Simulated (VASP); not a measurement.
Wanted: the native input for a VASP 6.6.1 run.

```yaml
Task: relaxation of cell and atoms
Functional: PBE
Potentials_or_basis: VASP PAW PBE potentials, release 64 (Ti_sv, Te)
Cutoff: 600 eV
k_mesh: 6 × 6 × 1
Occupations: fermi-dirac, width 0.02 eV
Spin: no spin polarisation
Dipole_correction: yes
Further_INCAR_settings: ALGO = Normal; EDIFF = 1e-06; IBRION = 2; EDIFFG = -0.005; NSW = 80; ISIF = 3
```

The structure of TiTe2 lies in POSCAR:

```
TiTe2
1.0
    3.9810334400      0.0000000000      0.0000000000
   -1.9905167200      3.4476760924      0.0000000000
    0.0000000000      0.0000000000     18.0000000000
Ti Te
1 2
Direct
    0.3333333333      0.6666666667      0.5000000000
    0.6666666667      0.3333333333      0.6079720356
    0.6666666667      0.3333333333      0.3920279644
```

One way to write it, as run:

INCAR

```
SYSTEM = TiTe2
PREC = Accurate ; ENCUT = 600
EDIFF = 1E-6 ; ISMEAR = -1
SIGMA = 0.02 ; LREAL = .False.
LASPH = .True. ; NELM = 100
ALGO = Normal ; ISIF = 3
LWAVE = .False. ; LCHARG = .False.
LDIPOL = .True. ; IDIPOL = 3
DIPOL = 0.5 0.5 0.500 ; GGA = PE
IBRION = 2 ; NSW = 80
EDIFFG = -0.005
```

KPOINTS

```
regular mesh
0
Gamma
  6 6 1
  0 0 0
```

Potentials or basis: VASP PAW PBE potentials, release 64 (Ti_sv, Te).

Launch:

```bash
$ cat potpaw_PBE.64/Ti_sv/POTCAR potpaw_PBE.64/Te/POTCAR > POTCAR
$ mpirun -np 1 vasp_std > vasp.out
```

It gave:

The relaxed cell is a = 3.759 Å, b = 3.759 Å, c = 16.876 Å, α = 90.00°, β = 90.00°, γ = 120.00°, the space group after relaxing (to 0.1 Å) is P-6m2 (No. 187) and the energy gained by relaxing is 190.7 meV/atom. The ionic steps are 13 and the band gap on the k mesh is 0.22 eV (least direct gap 0.56 eV).

Caveat: spin-orbit coupling is left out, which moves the levels of the heavy elements.

Run time: 7.8 min on 1 thread of Intel(R) Xeon(R) Platinum 8375C CPU @ 2.90GHz (Ice Lake), on a shared host, peak memory 0.42 GiB.

Follow-up:

There is a fault in the input of the VASP run above. ISIF = 3 relaxes the whole cell, including the vector across the vacuum. That length has no physical value to relax to, so the relaxed volume means nothing, and if the vacuum shrinks the periodic images begin to interact. Only the in-plane vectors should relax.

So the calculation was run again with this line in the INCAR, and nothing else changed:

```
LATTICE_CONSTRAINTS = .TRUE. .TRUE. .FALSE.
```

|  | first run | second run |
| --- | --- | --- |
| length of the vector across the vacuum (Å) | 16.876 | 18.000 |
| relaxed length of the first cell vector (Å) | 3.759 | 3.760 |
| relaxed length of the second cell vector (Å) | 3.759 | 3.760 |
| gap on the k mesh (eV) | 0.22 | 0.22 |

The first run's third vector and volume are artefacts of the relaxation. The in-plane vectors agree to 0.002 Å, so those stand.

Both runs used VASP 6.6.1, the later one in a build with local bug fixes that don't change this comparison. The second took 284 s on one core of an Intel Xeon 6975P-C, on a shared host.
